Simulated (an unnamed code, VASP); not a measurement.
# Cross-check of Sr3SbN between VASP and the unnamed code

Aim: how closely do two programs agree when they are given the same cell, functional and k mesh? The cell is taken from a series of runs on this material, whose earlier steps may have relaxed, scaled, displaced or heated it; both programs get it as it stands.

Calculated with the unnamed code; plane waves, with VASP 6.6.1 beside it; LDA.

### 1. Starting point

Symmetry: Pm-3m, No. 221, cubic system. Conventional cell: a = 5.195 Å, b = 5.195 Å, c = 5.195 Å, α = 90.00°, β = 90.00°, γ = 90.00°. Nearest to Sr lie 2 N at 2.60 Å. Sb has 12 Sr at 3.67 Å nearest. Nearest to N lie 6 Sr at 2.60 Å. Farther neighbours and most contacts between anions are not listed.

### 2. The unnamed code: G0W0 gap, LDA

The unnamed code runs on its default PAW (the set named soft_2) files.

Quasiparticle shifts depend on high empty states and on the cores, so they are the hardest test of two PAW sets.

File input.yaml:

```yaml
crystal:
  lattice:
    - [5.19496514, 0.0, 0.0]
    - [0.0, 5.19496514, 0.0]
    - [0.0, 0.0, 5.19496514]
  atoms:
    - { symbol: Sr, position: [0.0, 0.5, 0.5] }
    - { symbol: Sr, position: [0.5, 0.5, 0.0] }
    - { symbol: Sr, position: [0.5, 0.0, 0.5] }
    - { symbol: Sb, position: [0.0, 0.0, 0.0] }
    - { symbol: "N", position: [0.5, 0.5, 0.5] }
kpoints:
  mp_grid: { grid: [2, 2, 2] }
hamiltonian:
  xc: lda
scf:
  occupations: { method: fixed }
gw:
  n_empty_bands: 170
  ecut_chi: 141.5
  qp_bands: [v2, c2]
  qp_kpoints: [[0.0, 0.0, 0.0]]
  screening: { model: contour_deformation }
```

The run is started by

```sh
dft run input.yaml --threads 4 --pin off --max-ram 14745MiB --backend cpu --events-out ev --progress --plain --runs-dir out
```

Numbers of over 12 decimals in the logs are rounded to 6 here.

Output:

```text
Engine: dft, aarch64-unknown-linux-gnu
Pseudopotentials: kind: paw
Pseudopotential: Sr, paw, valence charge 10, recommended cutoff 420 eV (normal), Sr.paw
Pseudopotential: Sb, paw, valence charge 15, recommended cutoff 420 eV (normal), Sb.paw
Pseudopotential: N, paw, valence charge 5, recommended cutoff 420 eV (normal), N.paw
[... 17 lines left out ...]
PAW one-centre angular grid: Sb, 590 points (default); XC on 64 Gauss nodes
PAW one-centre angular grid: N, 110 points (default); XC on 64 Gauss nodes
Initial density: superposition of atomic densities (neutral atoms: chi_scale 0, normalization atom), corrected by the library's trained network
Initial wavefunctions: pseudopotential atomic-orbital guess
Functional: x = slater, c = lda
SCF iter   1: F=—  HF=-17047.088739 eV  |F-HF|=—  |Δ(HF+E_count)|=         —  Δρ=5.76e-3  dr2=4.36e-2  ethr=1.77e-3  ⟨swp⟩=6.0  Hψ=493  notcnv=0  defer=7
preconditioner: auto → Resta (q_TF=auto, 2.298 Å⁻¹)  ε∞=3.0  [insulator: Δε(μ)=0.126 eV  Ē_g=12.938 eV  n_scr=26 (ndim 8)  ℏωp=18.3 eV  f_vac=0.000  ε∞_Penn≈3.0]
SCF iter   2: F=—  HF=-17047.082177 eV  |F-HF|=—  |Δ(HF+E_count)|=   6.56e-3  Δρ=2.69e-3  dr2=8.45e-3  ethr=8.73e-5  ⟨swp⟩=2.8  Hψ=201  notcnv=0  defer=10
SCF iter   3: F=—  HF=-17047.081317 eV  |F-HF|=—  |Δ(HF+E_count)|=   8.60e-4  Δρ=1.88e-3  dr2=5.89e-3  ethr=1.69e-5  ⟨swp⟩=2.2  Hψ=161  notcnv=0  defer=10
SCF iter   4: F=—  HF=-17047.080413 eV  |F-HF|=—  |Δ(HF+E_count)|=   9.04e-4  Δρ=3.52e-4  dr2=3.18e-4  ethr=1.18e-5  ⟨swp⟩=2.2  Hψ=154  notcnv=0  defer=10
SCF iter   5: F=—  HF=-17047.080412 eV  |F-HF|=—  |Δ(HF+E_count)|=   1.35e-6  Δρ=9.99e-5  dr2=2.53e-5  ethr=6.35e-7  ⟨swp⟩=2.8  Hψ=168  notcnv=0  defer=8
SCF iter   6: F=—  HF=-17047.080407 eV  |F-HF|=—  |Δ(HF+E_count)|=   4.59e-6  Δρ=3.20e-5  dr2=1.35e-6  ethr=5.07e-8  ⟨swp⟩=2.0  Hψ=203  notcnv=0  defer=6
SCF iter   7: F=—  HF=-17047.080407 eV  |F-HF|=—  |Δ(HF+E_count)|=   3.39e-7  Δρ=8.62e-6  dr2=1.15e-7  ethr=2.70e-9  ⟨swp⟩=2.2  Hψ=202  notcnv=0  defer=6
SCF iter   8: F=-17047.080407 eV  HF=-17047.080407 eV  |F-HF|=2.68e-9  |Δ(HF+E_count)|=   2.47e-8  Δρ=1.67e-6  dr2=4.24e-9  ethr=2.00e-10  ⟨swp⟩=12.0  Hψ=559  notcnv=0
SCF 1 converged in 8 iterations: F = -17047.080407 eV  dr2 = 4.24e-9
  greatest PAW one-centre occupation: 0.997 electrons in one spin orbital (limit 2), on the Sb atom at site 3 (counted from 0), in its partial waves of l = 2
NSCF: frozen V_eff on 4 k-points
G₀W₀ screening: q 1/4
[... further progress lines ...]
SCF converged after 8 iterations
Free energy (F): -17047.080407 eV
Harris-Foulkes:  -17047.080407 eV  (|F-HF|=2.68e-9)
Internal energy: -17047.080407 eV  (E = F + TS)
E sigma→0 (E₀):  -17047.080407 eV
Fermi energy:    8.281945 eV
--- Per-component energies (eV) ---
  E_band       = -438.391192
  E_kinetic    = 1076.400157
  E_local      = -3814.903105  (includes V_loc(G=0)·N_el)
  E_nonlocal   = 1032.239200
  E_hartree    = 1288.074937
  E_xc         = -712.987375
  E_vxc        = -660.008626  (∫ρ·V_xc dr)
  E_paw        = -12337.078691  (= ΣΔE_a)
  E_vpaw       = -648.268718  (= ΣTr[D̂ρ^β])
  E_aug_tail   = 0.000081  (compensation charges beyond the density's cutoff)
  E_ewald      = -3580.346885
  E_core_change = 1.521274  (= ΣΔE_core)
  E_smearing   = -0.000000  (= −TS)
  E_closure    = -0.000000  (closes the sum)
  Σ components = -17047.080407   (vs F -17047.080407, Δ=0.00e0)
--- Band table (eV) ---
  k-point 0: bands = [... 21 lower, 7.3512, 8.2819, 8.2819, 8.2819, 8.4193, 8.4193, 9.0902, 9.4686, ... 1 higher]
  k-point 1: bands = [... 21 lower, 7.0144, 7.0144, 7.6521, 7.6521, 9.6581, 10.0643, 10.1500, 11.0479, ... 1 higher]
  k-point 2: bands = [... 21 lower, 6.7545, 6.7815, 6.7815, 7.3659, 10.2097, 11.0227, 11.0227, 11.1287, ... 1 higher]
  k-point 3: bands = [... 21 lower, 5.8310, 6.7389, 6.7389, 6.7389, 10.0201, 10.0201, 10.0201, 11.4212, ... 1 higher]
--- G₀W₀: contour deformation, 8 samples at zero and on the imaginary axis and 0 off it, 8 q-points, 170 empty bands' worth ---
  eigenvalues of the whole cell's RPA ε∞ on this k-mesh (on a slab, of 1 + 4πα/V) = 950.2834, 950.2834, 950.2834; static W/v taken at q = 0 is 0.001052
  bands read: the sum over 195 bands ends inside a degenerate multiplet in 1 slot, whose members it reads at an even weight; the widest, k=3: bands 195 to 197 (counted from 1) at 1/3 each
    ik  band        ε_KS         Σx   Σc(E_QP)       V_xc       Z   E_QP_lin       E_QP  E_QP is
     0    24      8.2819   -18.5624     2.9301   -15.8112  0.6842     8.4589     8.4608  root
     0    25      8.2819   -18.5624     2.9301   -15.8112  0.6842     8.4589     8.4608  root
     0    26      8.4193    -4.7640    -4.1852    -9.2933  0.7353     8.7796     8.7634  root
     0    27      8.4193    -4.7640    -4.1852    -9.2933  0.7353     8.7796     8.7634  root
```

Wall time 8.4 s (4 threads of Arm Neoverse V1, shared host); peak memory 0.68 GiB.

Reading the cycles: dr2 is the Hartree energy of the density residual (eV), the measure of convergence; HF is the Harris–Foulkes estimate of the energy, which meets the free energy F at convergence.

### 3. VASP: G0W0 gap, LDA

The same cell, functional (in two slightly different forms) and mesh now go to VASP, with its own data sets.

Lines of VASP's logs that name or quote its potential files are left out.

The run reads the wave functions of an earlier VASP run, which isn't shown here.

File INCAR:

```
SYSTEM = Sr3SbN
PREC = Accurate
ENCUT = 450
ISMEAR = 0
SIGMA = 0.01
LREAL = .FALSE.
GGA = CA
NBANDS = 195
ALGO = EVGW0
NELMGW = 1
ENCUTGW = 141.5
NOMEGA = 64
PRECFOCK = Fast
NBANDSGW = 33
LWAVE = .FALSE.
LCHARG = .FALSE.
```

File POSCAR:

```
Sr3SbN
1.0
    5.1949651400      0.0000000000      0.0000000000
    0.0000000000      5.1949651400      0.0000000000
    0.0000000000      0.0000000000      5.1949651400
Sr Sb N
3 1 1
Direct
    0.0000000000      0.5000000000      0.5000000000
    0.5000000000      0.5000000000      0.0000000000
    0.5000000000      0.0000000000      0.5000000000
    0.0000000000      0.0000000000      0.0000000000
    0.5000000000      0.5000000000      0.5000000000
```

File KPOINTS:

```
Automatic mesh
0
Gamma
2 2 2
0 0 0
```

The projector-augmented-wave data sets are Sr_sv_GW, Sb_d_GW and N_GW (LDA family, release 64).

The run is started by

```sh
export OMP_NUM_THREADS=3
mpirun -np 1 vasp_std
```

Output:

```text
[banner, memory and clock lines left out]
running    1 mpi-ranks, on    1 nodes
 distrk:  each k-point on    1 cores,    1 groups
 distr:  one band on    1 cores,    1 groups
 Offloading initialized ...    1 GPUs detected
 POSCAR found type information on POSCAR SrSbN
 POSCAR found :  3 types and       5 ions
|                                                                             |
|           W    W    AA    RRRRR   N    N  II  N    N   GGGG   !!!           |
|           W    W   A  A   R    R  NN   N  II  NN   N  G    G  !!!           |
|           W    W  A    A  R    R  N N  N  II  N N  N  G       !!!           |
|           W WW W  AAAAAA  RRRRR   N  N N  II  N  N N  G  GGG   !            |
|           WW  WW  A    A  R   R   N   NN  II  N   NN  G    G                |
|           W    W  A    A  R    R  N    N  II  N    N   GGGG   !!!           |
|                                                                             |
|     The default for ENCUTGWSOFT is different in this version of VASP.       |
|     please manually set ENCUTGWSOFT =141.5 in the INCAR file.               |
|                                                                             |

 LDA part: xc-table for (Slater(with rela. corr.)+CA(PZ))
 , standard interpolation
 found WAVECAR, reading the header
 POSCAR, INCAR and KPOINTS ok, starting setup
 FFT: planning ... GRIDC
 FFT: planning ... GRID_SOFT
 FFT: planning ... GRID
 reading WAVECAR
 the WAVECAR file was read successfully
 initial charge from wavefunction

 The Fermi energy was updated, please check that it is located mid-gap
 values below the HOMO (VB) or above the LUMO (CB) will cause erroneous energies
 E-fermi :   4.2389

 calculate exact exchange contribution
 the WAVEDER file was read successfully
|                                                                             |
|           W    W    AA    RRRRR   N    N  II  N    N   GGGG   !!!           |
|           W    W   A  A   R    R  NN   N  II  NN   N  G    G  !!!           |
|           W    W  A    A  R    R  N N  N  II  N N  N  G       !!!           |
|           W WW W  AAAAAA  RRRRR   N  N N  II  N  N N  G  GGG   !            |
|           WW  WW  A    A  R   R   N   NN  II  N   NN  G    G                |
|           W    W  A    A  R    R  N    N  II  N    N   GGGG   !!!           |
|                                                                             |
|     Automatic setting of frequency mesh for GW failed. Frequency mesh       |
|     properly not suitable for determining QP energies. Consider             |
|     increasing number of kpoints.                                           |
|                                                                             |

energies w=
    0.000    0.000    0.395    0.000    0.789    0.000    1.181    0.000
    1.570    0.000    1.956    0.000    2.338    0.000    2.715    0.000
    3.088    0.000    3.455    0.000    3.818    0.000    4.175    0.000
[... 10 lines left out ...]
   28.377    0.000   30.728    0.000   33.547    0.000   36.989    0.000
   41.287    0.000   46.799    0.000   54.122    0.000   64.306    0.000
   79.413    0.000  104.088    0.000  151.507    0.000  279.471    0.000
 responsefunction array rank=     554
 LDA part: xc-table for (Slater(with rela. corr.)+CA(PZ))
 , standard interpolation

 allocating  64 responsefunctions rank=   554
 shmem allocating  64 responsefunctions rank=   554
 response function shared by NCSHMEM nodes    1
 Doing            64  frequencies on each core in blocks of            64
NQ=   1    0.0000    0.0000    0.0000,
|.........|.........|.........|.........|.........|.........|.........|.........
 performed        119000 updates of chi_q(r,r)
[... 10 lines left out ...]
|.........|.........|.........|.........|.........|.........|.........|.........
 performed        578000 updates of chi_q(r,r)
 total number of BLAS operations       1357.45 Gflops
 resolving degeneracies of screened two electron integrals

 calculate QP shifts <psi_nk| G(iteration)W_0 |psi_nk>: iteration 1
 entering main loop
```

OUTCAR, selected parts (step 3):

```text
ion  position               nearest neighbor table
   1  0.000  0.500  0.500-   5 2.60   5 2.60
   2  0.500  0.500  0.000-   5 2.60   5 2.60
   3  0.500  0.000  0.500-   5 2.60   5 2.60
   4  0.000  0.000  0.000-
   5  0.500  0.500  0.500-   1 2.60   2 2.60   3 2.60   2 2.60   3 2.60   1 2.60

  LATTYP: Found a simple cubic cell.
 ALAT       =     5.1949651400

 Subroutine GETGRP returns: Found 48 space group operations
 (whereof 48 operations were pure point group operations)

The static configuration has the point symmetry O_h .

 Found      4 irreducible k-points:

   k-points           NKPTS =      4   k-points in BZ     NKDIM =      8   number of bands    NBANDS=    195

   dimension x,y,z NGX =    36 NGY =   36 NGZ =   36
   dimension x,y,z NGXF=    72 NGYF=   72 NGZF=   72

   ENCUT  =  450.0 eV  33.07 Ry    5.75 a.u.   8.99  8.99  8.99*2*pi/ulx,y,z

   NELECT =      50.0000    total number of electrons

  energy-cutoff  :      450.00
  volume of cell :      140.20
      direct lattice vectors                 reciprocal lattice vectors
     5.194965140  0.000000000  0.000000000     0.192494073  0.000000000  0.000000000
     0.000000000  5.194965140  0.000000000     0.000000000  0.192494073  0.000000000
     0.000000000  0.000000000  5.194965140     0.000000000  0.000000000  0.192494073

 k-points in reciprocal lattice and weights: Automatic mesh
   0.00000000  0.00000000  0.00000000       0.125
   0.50000000  0.00000000  0.00000000       0.375
   0.50000000  0.50000000  0.00000000       0.375
   0.50000000  0.50000000  0.50000000       0.125

 E-fermi :   4.2389

 QP shifts <psi_nk| G(iteration)W_0 |psi_nk>: iteration 1
 for sc-GW calculations column KS-energies equals QP-energies in previous step
 and V_xc(KS)=  KS-energies - (<T + V_ion + V_H > + <T+V_H+V_ion>^1  + <V_x>^1)
 k-point   1 :       0.0000    0.0000    0.0000
  band No.  KS-energies  QP-energies   sigma(KS)   V_xc(KS)     V^pw_x(r,r')   Z            occupation Imag(sigma)
    ...
     22       3.2417       3.0581     -11.7947     -11.5425     -13.9814       0.7277       2.0000       0.1577
     23       4.1743       4.2561     -14.5087     -14.6241     -17.4590       0.7079       2.0000       0.1624
     24       4.1743       4.2561     -14.5087     -14.6241     -17.4590       0.7079       2.0000       0.1624
     25       4.1743       4.2561     -14.5087     -14.6241     -17.4590       0.7079       2.0000       0.1624
     26       4.3035       4.7341      -7.9513      -8.5184      -3.9901       0.7593       0.0000      -0.1473
     27       4.3035       4.7341      -7.9513      -8.5184      -3.9901       0.7593       0.0000      -0.1473
     28       5.0032       5.5611      -8.9951      -9.7322      -4.8811       0.7569       0.0000      -0.1277
     29       5.3476       5.9766      -8.9812      -9.8135      -4.9307       0.7557       0.0000      -0.1519
    ...

 k-point   2 :       0.5000    0.0000    0.0000
  band No.  KS-energies  QP-energies   sigma(KS)   V_xc(KS)     V^pw_x(r,r')   Z            occupation Imag(sigma)
    ...
     22       2.8987       2.7162     -10.4286     -10.1831     -11.9759       0.7433       2.0000       0.1391
     23       2.8987       2.7162     -10.4286     -10.1831     -11.9759       0.7433       2.0000       0.1391
     24       3.5466       3.6333     -14.6669     -14.7925     -18.0721       0.6904       2.0000       0.1914
     25       3.5466       3.6333     -14.6669     -14.7925     -18.0721       0.6904       2.0000       0.1914
     26       5.5428       5.9717      -8.2093      -8.7781      -4.0859       0.7539       0.0000      -0.1759
     27       5.9429       6.6413      -9.1339     -10.0672      -4.7423       0.7484       0.0000      -0.1747
     28       6.0505       6.5629      -8.8807      -9.5622      -4.7354       0.7519       0.0000      -0.1635
     29       6.9301       7.5597      -8.9947      -9.8504      -4.2516       0.7358       0.0000      -0.2424
    ...

 k-point   3 :       0.5000    0.5000    0.0000
  band No.  KS-energies  QP-energies   sigma(KS)   V_xc(KS)     V^pw_x(r,r')   Z            occupation Imag(sigma)
    ...
     22       2.6369       2.4512     -10.2954     -10.0450     -11.8807       0.7416       2.0000       0.1452
     23       2.6670       2.6998     -12.6901     -12.7365     -15.3918       0.7068       2.0000       0.2073
     24       2.6670       2.6998     -12.6901     -12.7365     -15.3918       0.7068       2.0000       0.2073
     25       3.2590       3.3425     -14.1947     -14.3156     -17.5134       0.6905       2.0000       0.1992
     26       6.1038       6.4891      -8.4025      -8.9139      -4.3272       0.7533       0.0000      -0.1626
     27       6.9072       7.5027      -9.1670      -9.9656      -4.8835       0.7458       0.0000      -0.1896
     28       6.9072       7.5027      -9.1670      -9.9656      -4.8835       0.7458       0.0000      -0.1896
     29       7.0106       7.7063      -9.3085     -10.2579      -4.5661       0.7329       0.0000      -0.2381
    ...

 k-point   4 :       0.5000    0.5000    0.5000
  band No.  KS-energies  QP-energies   sigma(KS)   V_xc(KS)     V^pw_x(r,r')   Z            occupation Imag(sigma)
    ...
     22       1.7215       1.7799     -12.8681     -12.9519     -16.3416       0.6968       2.0000       0.3406
     23       2.6269       2.3360     -10.4559     -10.0638     -12.1219       0.7417       2.0000       0.1410
     24       2.6269       2.3360     -10.4559     -10.0638     -12.1219       0.7417       2.0000       0.1410
     25       2.6269       2.3360     -10.4559     -10.0638     -12.1219       0.7417       2.0000       0.1410
     26       5.9071       6.4809      -9.8813     -10.6564      -6.0785       0.7402       0.0000      -0.1525
     27       5.9071       6.4809      -9.8813     -10.6564      -6.0785       0.7402       0.0000      -0.1525
     28       5.9071       6.4809      -9.8813     -10.6564      -6.0785       0.7402       0.0000      -0.1525
     29       7.3155       8.1889      -9.8485     -11.0156      -5.3563       0.7483       0.0000      -0.1768
    ...
```

### 4. Side by side

Known differences besides the potentials themselves: the two LDA forms differ slightly; fixed occupations in the unnamed code, narrow Gaussian smearing in VASP; the cutoff is 420 eV in the unnamed code and 450 eV in VASP; VASP's log shows a relativistic correction to its local exchange, the unnamed code's none; the unnamed code integrates over frequency by contour deformation, VASP on a grid of NOMEGA points; the unnamed code's G0W0 levels solve the quasiparticle equation, VASP's are linearised. Total energies have different zeros and are not compared.

Compared:

| quantity | unnamed code | VASP | difference |
| --- | --- | --- | --- |
| G0W0 gap on the mesh (eV) | 0.30 | 0.48 | -0.18 |
| Kohn-Sham gap under it (eV) | 0.14 | 0.13 | +0.01 |

VASP's log warns that its frequency grid doesn't suit quasiparticle energies on this mesh.

### 5. Results

```json
{
 "difference in G0W0 gap on the mesh (G0W0 gap, LDA)": "-0.18 eV"
}
```

The difference in G0W0 gap on the mesh is -0.18 eV (G0W0 gap, LDA). What causes the difference of the G0W0 gap, LDA pair stays open here. How closely two codes agree says nothing of how well the functional describes the real material.

### Correction: the frequency grid was too coarse

The log of VASP's run of step 3 holds a warning that should have been acted on:

```text
|     Automatic setting of frequency mesh for GW failed. Frequency mesh       |
|     properly not suitable for determining QP energies. Consider             |
|     increasing number of kpoints.                                           |
```

The input set NOMEGA = 64 and nothing else about the grid, which reaches 279 eV with a spacing of 0.36 eV near 10 eV. Its first step, 0.40 eV, is too large beside a starting gap of 0.13 eV. The warning suggests more k points, but the grid itself can be refined on the same mesh. A coarse grid also brings a wide broadening, because the default CSHIFT goes as OMEGAMAX/NOMEGA, and that shifts the quasiparticle levels.

The rerun takes more frequencies, sets the end of the grid's dense part (OMEGAMAX), and fixes CSHIFT so that grid and broadening can be tested one at a time. After a fresh ground state and empty bands, the GW step runs with these changes:

```diff
-NOMEGA = 64
+NOMEGA = 768
+MAXMEM = 1400
+OMEGAMAX = 30
+CSHIFT = 0.2
```

MAXMEM only caps each rank's memory. Started by `mpirun -np 15 vasp_std`, it gives these band edges in OUTCAR:

```text
 k-point   1 :       0.0000    0.0000    0.0000
  band No.  KS-energies  QP-energies   sigma(KS)   V_xc(KS)     V^pw_x(r,r')   Z            occupation Imag(sigma)
    ...
     25       4.1744       4.3067     -14.4326     -14.6239     -17.4591       0.6913       2.0000       0.0680
     26       4.3035       4.6915      -7.9969      -8.5185      -3.9901       0.7439       0.0000      -0.0581
```

The series that tests it:

| run | NOMEGA | OMEGAMAX (eV) | CSHIFT (eV) | spacing near 10 eV (eV) | grid warning | gap (eV) |
| --- | --- | --- | --- | --- | --- | --- |
| first run | 64 | default | default | 0.36 | yes | 0.478 |
| the same again | 64 | default | default | 0.36 | yes | 0.478 |
| test | 192 | 30 | 0.4 | 0.12 | yes | 0.435 |
| test | 192 | 30 | 0.2 | 0.12 | yes | 0.400 |
| test | 384 | 30 | 0.2 | 0.06 | yes | 0.395 |
| rerun | 768 | 30 | 0.2 | 0.05 | no | 0.385 |
| test | 768 | 30 | 0.1 | 0.05 | no | 0.367 |

Doubling the grid from 384 to 768 points moves the gap by 10 meV, and the warning is gone. By the logs the larger grid is hardly any finer near 10 eV, so it doesn't test the spacing there. Halving the broadening from 0.4 to 0.2 eV moves it by 36 meV, and halving it again by 17 meV. Apart from that spacing, the rerun is converged in the frequency integration to about 0.05 eV. Differences are taken before rounding. The first run was on 1 × NVIDIA H100 80GB HBM3 (shared with other runs) with 1 MPI rank × 3 threads of AMD EPYC 7R13 (Zen 3), shared host. The new runs used another build of VASP 6.6.1, on 15 MPI ranks of AMD EPYC (Zen 3) in a virtual machine, shared host.

The quasiparticle gap on this mesh is 0.38 eV, not 0.48 eV: the first grid put it 0.09 eV (24 %) too high. The GW correction to the starting gap is +0.26 eV in place of +0.35 eV. Anything else that rests on VASP's first quasiparticle levels still carries the first grid's error. Convergence in the bands, the response cutoff and the k mesh is a separate matter, which this test doesn't settle.

Beside the unnamed code, whose run is unchanged:

| quantity (eV) | unnamed code | VASP, first | VASP, rerun | difference, first | difference, rerun |
| --- | --- | --- | --- | --- | --- |
| G0W0 gap | 0.30 | 0.48 | 0.38 | -0.18 | -0.08 |

The two programs' G0W0 gaps were 0.18 eV apart, and now are 0.08 eV apart. Most of the first difference came from VASP's frequency grid.

[Lines on the potential files, build, host, timing and source positions are cut from VASP's logs without a mark.]

[Logs are printed without paths, hosts, clocks, repeated set-up lines and the standing remarks that a program may print on its own settings, such as how far it seeks lower states.]

[Hosts, paths, dates, database ids (printed as entryN), source tags and the programs' standing remarks are cut or masked in the printed files.]
